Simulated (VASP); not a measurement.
# Al8H in VASP: a series of runs

Al8H is run at these levels: PBE; tasks: relaxation of the atoms.

Everything below comes from runs of VASP 6.6.1. Logs are shortened: lines on timing, memory, paths and dates and some standing lists are left out, and cuts for length are marked.

## 1. The cell of the first run

The cell holds a slab with vacuum, 9 atoms: a = 2.854 Å, b = 2.854 Å, c = 31.976 Å, α = 90.00°, β = 90.00°, γ = 120.00°.

## 2. Relaxation of the atoms, PBE

INCAR

```
SYSTEM = Al8H
ALGO = Normal ; DIPOL = 0.5 0.5 0.412
EDIFF = 1E-6 ; EDIFFG = -0.025
ENCUT = 520 ; GGA = PE
IBRION = 2 ; IDIPOL = 3
ISIF = 2 ; ISMEAR = 0
LASPH = .True. ; LCHARG = .False.
LDIPOL = .True. ; LREAL = .False.
LWAVE = .False. ; NELM = 100
NSW = 50 ; PREC = Accurate
SIGMA = 0.1
```

KPOINTS

```
k-points
0
Gamma
  9 9 1
  0 0 0
```

POSCAR

```
Al8H
1.0
    2.8543223330      0.0000000000      0.0000000000
   -1.4271611665      2.4719156510      0.0000000000
    0.0000000000      0.0000000000     31.9760593533
Al H
8 1
Selective dynamics
Direct
    0.3333333333      0.6666666667      0.1250935882  F F F
    0.0000000000      0.0000000000      0.1984546650  F F F
    0.6666666667      0.3333333333      0.2718157419  F F F
    0.0000000000      0.0000000000      0.3451768186  F F F
    0.3333333333      0.6666666667      0.4179469871  F F F
    0.0000000000      0.0000000000      0.4916851455  F F F
    0.6666666667      0.3333333333      0.5654358086  F F F
    0.0000000000      0.0000000000      0.6403559340  T T T
    0.0000000000      0.5000000000      0.6546406621  F F T
```

Potentials or basis: VASP PAW PBE potentials, release 64 (Al, H).

Started as:

```bash
$ cat potpaw_PBE.64/Al/POTCAR potpaw_PBE.64/H/POTCAR > POTCAR
$ mpirun -np 1 vasp_std > vasp.out
```

OUTCAR:

```text
SYSTEM = Al8H
   EDIFF = 1E-6
   EDIFFG = -0.025
   ENCUT = 520
   GGA = PE
   IBRION = 2
   ISIF = 2
   ISMEAR = 0
   LASPH = .True.
   LREAL = .False.
   NELM = 100
   NSW = 50
   PREC = Accurate

 ion  position               nearest neighbor table
   1  0.333  0.667  0.125-   2 2.87   2 2.87   2 2.87
   2  0.000  0.000  0.198-   1 2.87   1 2.87   1 2.87   3 2.87   3 2.87   3 2.87
   3  0.667  0.333  0.272-   4 2.87   4 2.87   4 2.87   2 2.87   2 2.87   2 2.87
   4  0.000  0.000  0.345-   5 2.85   5 2.85   5 2.85   3 2.87   3 2.87   3 2.87
   5  0.333  0.667  0.418-   4 2.85   4 2.85   4 2.85   6 2.88   6 2.88   6 2.88
   6  0.000  0.000  0.492-   5 2.88   5 2.88   5 2.88   7 2.88   7 2.88   7 2.88
   7  0.667  0.333  0.565-   6 2.88   6 2.88   6 2.88   8 2.91   8 2.91   8 2.91
   8  0.000  0.000  0.640-   9 1.50   9 1.50   7 2.91   7 2.91   7 2.91
   9  0.000  0.500  0.655-   8 1.50   8 1.50

  LATTYP: Found a hexagonal cell.
 ALAT       =     2.8543223330
 C/A-ratio  =    11.2026798738

  Lattice vectors:

 A1 = (   2.8543223330,   0.0000000000,   0.0000000000)
 A2 = (  -1.4271611665,   2.4719156510,   0.0000000000)
 A3 = (   0.0000000000,   0.0000000000,  31.9760593533)

Analysis of symmetry for initial positions (statically):
=====================================================================
 Subroutine PRICEL returns:
 Original cell was already a primitive cell.

 Routine SETGRP: Setting up the symmetry group for a
 hexagonal supercell.

 Subroutine GETGRP returns: Found  2 space group operations
 (whereof  2 operations were pure point group operations)
 out of a pool of 24 trial point group operations.

The static configuration has the point symmetry C_1h.

Analysis of symmetry for dynamics (positions and initial velocities):
=====================================================================
 Subroutine PRICEL returns:
 Original cell was already a primitive cell.

 Routine SETGRP: Setting up the symmetry group for a
 hexagonal supercell.

 Subroutine GETGRP returns: Found  2 space group operations
 (whereof  2 operations were pure point group operations)
 out of a pool of 24 trial point group operations.

The dynamic configuration has the point symmetry C_1h.

Analysis of constrained symmetry for selective dynamics:
=====================================================================
 Subroutine PRICEL returns:
 Original cell was already a primitive cell.

 Routine SETGRP: Setting up the symmetry group for a
 hexagonal supercell.

 Subroutine GETGRP returns: Found  2 space group operations
 (whereof  2 operations were pure point group operations)
 out of a pool of 24 trial point group operations.

The constrained configuration has the point symmetry C_1h.

 Subroutine INISYM returns: Found  2 space group operations
 (whereof  2 operations are pure point group operations),
 and found     1 'primitive' translations

----------------------------------------------------------------------------------------

                                     Primitive cell

  volume of cell :     225.6117

  direct lattice vectors                    reciprocal lattice vectors
     2.854322333  0.000000000  0.000000000     0.350345856  0.202272274  0.000000000
    -1.427161166  2.471915651  0.000000000     0.000000000  0.404544548  0.000000000
     0.000000000  0.000000000 31.976059353     0.000000000  0.000000000  0.031273397

  length of vectors
     2.854322333  2.854322333 31.976059353     0.404544548  0.404544548  0.031273397

  position of ions in fractional coordinates (direct lattice)
     0.333333333  0.666666667  0.125093588
[... 72 lines left out ...]
  0.444444  0.333333  0.000000      4.000000
   k-points           NKPTS =     25   k-points in BZ     NKDIM =     25   number of bands    NBANDS=     17
   number of dos      NEDOS =    301   number of ions     NIONS =      9
   total plane-waves  NPLWV = 138240
   dimension x,y,z NGX =    24 NGY =   24 NGZ =  240
   dimension x,y,z NGXF=    48 NGYF=   48 NGZF=  480
   ions per type =               8   1
   NGX,Y,Z   is equivalent  to a cutoff of  13.98, 13.98, 12.48 a.u.
   NGXF,Y,Z  is equivalent  to a cutoff of  27.96, 27.96, 24.96 a.u.
 SYSTEM =  Al8H
   PREC   = accura    normal or accurate (medium, high low for compatibility)
   ISTART =      0    job   : 0-new  1-cont  2-samecut
   ICHARG =      2    charge: 1-file 2-atom 10-const
   ISPIN  =      1    spin polarized calculation?
   LNONCOLLINEAR =      F non collinear calculations
   LSORBIT =      F    spin-orbit coupling
   LASPH  =      T    aspherical Exc in radial PAW
   ENCUT  =  520.0 eV  38.22 Ry    6.18 a.u.   5.31  5.31 59.45*2*pi/ulx,y,z
   NELM   =    100;   NELMIN=  2; NELMDL= -5     # of ELM steps
   EDIFF  = 0.1E-05   stopping-criterion for ELM
   LREAL  =      F    real-space projection
   EDIFFG = -.3E-01   stopping-criterion for IOM
   NSW    =     50    number of steps for IOM
   IBRION =      2    ionic relax: 0-MD 1-quasi-New 2-CG
   NFREE  =      1    steps in history (QN), initial steepest desc. (CG)
   ISIF   =      2    stress and relaxation
   ISYM   =      2    0-nonsym 1-usesym 2-fastsym
   POTIM  = 0.5000    time-step for ionic-motion
   TEBEG  =    0.0;   TEEND  =   0.0 temperature during run
   PSTRESS=    0.0 pullay stress
   NELECT =      25.0000    total number of electrons
   NUPDOWN=      -1.0000    fix difference up-down
   EMIN   =  10.00;   EMAX   =-10.00  energy-range for DOS
   EFERMI =   0.00;   METHOD = LEGACY
   ISMEAR =     0;   SIGMA  =   0.10  broadening in eV -4-tet -1-fermi 0-gaus
   EFERMI_NEDOS =   21; number of points for ismear=-14 and -15
   IALGO  =     38    algorithm
   IMIX   =      4    mixing-type and parameters
     AMIX     =   0.40;   BMIX     =  1.00
     AMIX_MAG =   1.60;   BMIX_MAG =  1.00
  volume/ion in A,a.u.               =      25.07       169.17
  Fermi-wavevector in a.u.,A,eV,Ry     =   0.786323  1.485935  8.412534  0.618304
  Thomas-Fermi vector in A             =   1.890838
   LORBIT       =      0    0 simple, 1 ext, 2 COOP (PROOUT), +10 PAW based schemes
   GGA     = PE    functional components
   LHFCALC =     F    Hartree Fock is set to
   AEXX    =    0.0000 exact exchange contribution
   IVDW    =     0    specifies the selected vdW correction
   LEPSILON=     F    determine dielectric tensor
   LRPA    =     F    only Hartree local field effects (RPA)
 conjugate gradient relaxation of ions
 non-spin polarized calculation
 Gauss-broadening in eV      SIGMA  =   0.10
  energy-cutoff  :      520.00
  volume of cell :      225.61
 maximum number of plane-waves:      6109
 NGX is ok and might be reduce to    24
   NGX = 11   NGY = 11   NGZ =119

--------------------------------------- Ionic step        1  -------------------------------------------

 number of electron      25.0000000 magnetization

 Free energy of the ion-electron system (eV)
  ---------------------------------------------------
  ext. energy  EPLUGINS =         0.00000000
  ---------------------------------------------------
  free energy    TOTEN  =       -31.10830847 eV

  energy without entropy =      -31.08890228  energy(sigma->0) =      -31.09860537

------------------------ aborting loop because EDIFF is reached ----------------------------------------

  FORCE on cell =-STRESS in cart. coord.  units (eV):
  Direction    XX          YY          ZZ          XY          YZ          ZX
  --------------------------------------------------------------------------------------
  -------------------------------------------------------------------------------------
  Total        1.4067051      4.7860657      1.1509826     -2.9266122      0.0793299      0.1374034
  in kB        9.9896903     33.9881584      8.1736820    -20.7832830      0.5633596      0.9757674
  external PRESSURE =      17.3838436 kB  Pullay stress =       0.0000000 kB
[... 161 lines left out ...]
 number of electron      25.0000000 magnetization

------------------------ aborting loop because EDIFF is reached ----------------------------------------

 vacuum level on the upper side and lower side of the slab       (xc-potential included)        -0.050         0.037

  FORCE on cell =-STRESS in cart. coord.  units (eV):
  Direction    XX          YY          ZZ          XY          YZ          ZX
  --------------------------------------------------------------------------------------
  -------------------------------------------------------------------------------------
  Total        0.0474355     -0.1759762      2.6071634      0.1934803      0.0930987      0.1612516
  in kB        0.3368627     -1.2496921     18.5147231      1.3739968      0.6611386      1.1451256
  external PRESSURE =       5.8672979 kB  Pullay stress =       0.0000000 kB
[... 153 lines left out ...]
  FREE ENERGIE OF THE ION-ELECTRON SYSTEM (eV)
  ---------------------------------------------------
  free  energy   TOTEN  =       -32.1636322306 eV

  energy  without entropy=      -32.1367560188  energy(sigma->0) =      -32.15019412

 dipolmoment           0.000000      0.000000     -0.004056 electrons x Angstroem

--------------------------------------- Ionic step        9  -------------------------------------------

 number of electron      25.0000001 magnetization

 dipolmoment           0.000000      0.000000      0.005964 electrons x Angstroem

 Free energy of the ion-electron system (eV)
  ---------------------------------------------------
  ext. energy  EPLUGINS =         0.00000000
  ---------------------------------------------------
  free energy    TOTEN  =       -32.16564540 eV

  energy without entropy =      -32.13932569  energy(sigma->0) =      -32.15248555

 E-fermi :   3.0712     XC(G=0):  -6.6749

 val. band max:        3.0599697693   @ k =  -0.1111   0.4444   0.0000
 cond. band min:       3.0763453647   @ k =  -0.2222  -0.4444   0.0000
 fundamental gap:      0.0163755954
 Fermi energy:         3.0712386439

 k-point     1 :       0.0000    0.0000    0.0000
  band No.  band energies     occupation
      1      -8.0019      2.00000
      2      -7.8069      2.00000
      3      -7.4066      2.00000
      4      -6.8092      2.00000
      5      -6.0432      2.00000
      6      -5.1023      2.00000
[... 457 lines left out ...]
      4      -1.4824      2.00000
      5      -0.8146      2.00000
      6      -0.0790      2.00000
[... 9 lines left out ...]
     16       3.1458      0.29183
     17       3.6288      0.00000

 [... further k-points ...]

------------------------ aborting loop because EDIFF is reached ----------------------------------------

 vacuum level on the upper side and lower side of the slab       (xc-potential included)        -0.253        -0.384

  FORCE on cell =-STRESS in cart. coord.  units (eV):
  Direction    XX          YY          ZZ          XY          YZ          ZX
  --------------------------------------------------------------------------------------
  -------------------------------------------------------------------------------------
  Total       -1.1096326     -1.6411556      0.8145749      0.4603124     -0.0111251     -0.0192693
  in kB       -7.8800358    -11.6546367      5.7846889      3.2689003     -0.0790048     -0.1368403
  external PRESSURE =      -4.5833279 kB  Pullay stress =       0.0000000 kB
[... 24 lines left out ...]
  FREE ENERGIE OF THE ION-ELECTRON SYSTEM (eV)
  ---------------------------------------------------
  free  energy   TOTEN  =       -32.1656454023 eV

  energy  without entropy=      -32.1393256898  energy(sigma->0) =      -32.15248555

 reached required accuracy - stopping structural energy minimisation

 vacuum level on the upper side and lower side of the slab         7.045         6.902
```

Wall time 10 min (1 thread of Intel Xeon Platinum 8488C (Sapphire Rapids), shared host); peak memory 0.43 GiB.

What came out:

```
Free energy               : -32.1656 eV
Energy gained by relaxing : 117.5 meV/atom
Ionic steps               : 9
```

Step by step:
```tsv
step	energy change (eV)	largest force on free atoms (eV/Å)	pressure (GPa)
1	0.0000	2.6715	1.74
2	-0.6074	2.0426	1.14
3	-0.9345	0.7664	0.65
4	-0.9498	0.4399	0.58
5	-0.9497	0.4536	0.59
6	-0.9690	0.4119	0.48
7	-1.0140	0.2902	0.16
8	-1.0553	0.0638	-0.35
9	-1.0573	0.0105	-0.46
```

Final structure:
```
CELL_PARAMETERS angstrom
2.85432 0.00000 0.00000
-1.42716 2.47192 0.00000
0.00000 0.00000 31.97606
ATOMIC_POSITIONS crystal
Al 0.33333 0.66667 0.12509
Al 0.00000 0.00000 0.19845
Al 0.66667 0.33333 0.27182
Al 0.00000 0.00000 0.34518
Al 0.33333 0.66667 0.41795
Al 0.00000 0.00000 0.49169
Al 0.66667 0.33333 0.56544
Al 0.00306 0.00153 0.63842
H 0.00000 0.50000 0.67415
```

Levels at points of the mesh, in eV from the Fermi level:
| k point | band 10 | band 11 | band 12 | band 13 | band 14 | band 15 |
| --- | --- | --- | --- | --- | --- | --- |
| (0.00, 0.00, 0.00) | -2.84 | -1.19 | 0.53 | 2.17 | 3.43 | 3.86 |

Caveat: the highest band isn't always empty, so the run may have too few bands.

[end of part 1 of 2]

Checking the settings:

The output of one of the VASP runs behind these results (Al8H, PBE, 9×9×1 mesh) holds a warning:

```
Your highest band is occupied at some k-points! Unless you are
performing a calculation for an insulator or semiconductor, without
unoccupied bands, you have included TOO FEW BANDS!! Please increase
the parameter NBANDS in file INCAR to ensure that the highest band
is unoccupied at all k-points. It is always recommended to include
a few unoccupied bands to accelerate the convergence of
molecular-dynamics runs (even for insulators or semiconductors),
since the presence of unoccupied bands improves wavefunction
prediction and helps to suppress 'band-crossings'.
```

With 17 bands the highest one wasn't always empty. A run without an empty band can't tell whether further states should be occupied, and if they should, its results are off.

So the calculation was run again with this line in the INCAR, and nothing else changed:

```
NBANDS = 24
```

The warning no longer appears.

|  | first run | second run |
| --- | --- | --- |
| energy per atom, σ → 0 (eV) | -3.5725 | -3.5726 |
| pressure (GPa) | -0.46 | -0.44 |

Here the values hardly move, which could only be known by checking.

Both runs used VASP 6.6.1, the later one in a build with local bug fixes. The second took 21 min on one core of an Intel Xeon Platinum 8375C, on a shared host.
